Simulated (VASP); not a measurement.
Crystal: MgO.

```
CELL_PARAMETERS angstrom
0.00000 2.07575 2.07575
2.07575 0.00000 2.07575
2.07575 2.07575 0.00000
ATOMIC_POSITIONS crystal
Mg 0.00000 0.00000 0.00000
O 0.50000 0.50000 0.50000
```

Base run:

| Property | Result |
| --- | --- |
| Program | VASP 6.6.1 |
| Functional | LDA |
| Potentials or basis | VASP PAW LDA potentials, release 64 (Mg, O) |
| Cutoff | 520 eV |
| k mesh | 10 × 10 × 10 |
| Occupations | gaussian, width 0.01 eV |
| Spin | no spin polarisation |

Its results: band gap on the k mesh 5.09 eV, direct; pressure -0.7 GPa.

**Question.** The run is repeated on the same cell with these changes: potentials or basis from VASP PAW LDA potentials, release 64 (Mg, O) to VASP PAW LDA potentials, release 64 (Mg_sv, O); cutoff from 520 eV to 600 eV; further incar settings from ALGO = Normal; EDIFF = 1e-06; NBANDS = 11 to ALGO = Normal; EDIFF = 1e-06; NBANDS = 15; valence electrons from 8 to 16. What comes out?

**Answer.** Band gap on the k mesh 5.11 eV, direct; pressure 1.4 GPa.

Caveats: the cutoff is under 1.25 times the usual one of these potentials, so pressure, stress and relaxed cells hold a basis-set (Pulay) error (some runs).


A second look at the settings:

A setting needs another look in one of the VASP runs behind these results (MgO, LDA, 10×10×10 mesh, Mg_sv). ENCUT = 600 eV leaves little margin over the default cutoff (ENMAX) of the Mg_sv potential. An incomplete basis shows most in the stress, where it acts as a false pressure (Pulay stress), and so also in a relaxed cell. The usual choice for stresses is about 1.3 times the largest ENMAX.

So the calculation was run again with this line in the INCAR, and nothing else changed:

```
ENCUT = 650
```

|  | first run | second run |
| --- | --- | --- |
| pressure (GPa) | 1.37 | 0.99 |
| gap on the k mesh (eV) | 5.11 | 5.11 |

With the change the pressure falls by 0.38 GPa. As far as this setting goes, the second run's values are the better ones. The other settings and the input cell are as before, and weren't tested.

Both runs used VASP 6.6.1, the later one in a build with local bug fixes that don't change this comparison. The second took 6.7 s on one core of an Intel Xeon 6975P-C, on a shared host.

The runs were started with `mpirun -np 1 vasp_std > vasp.out`.
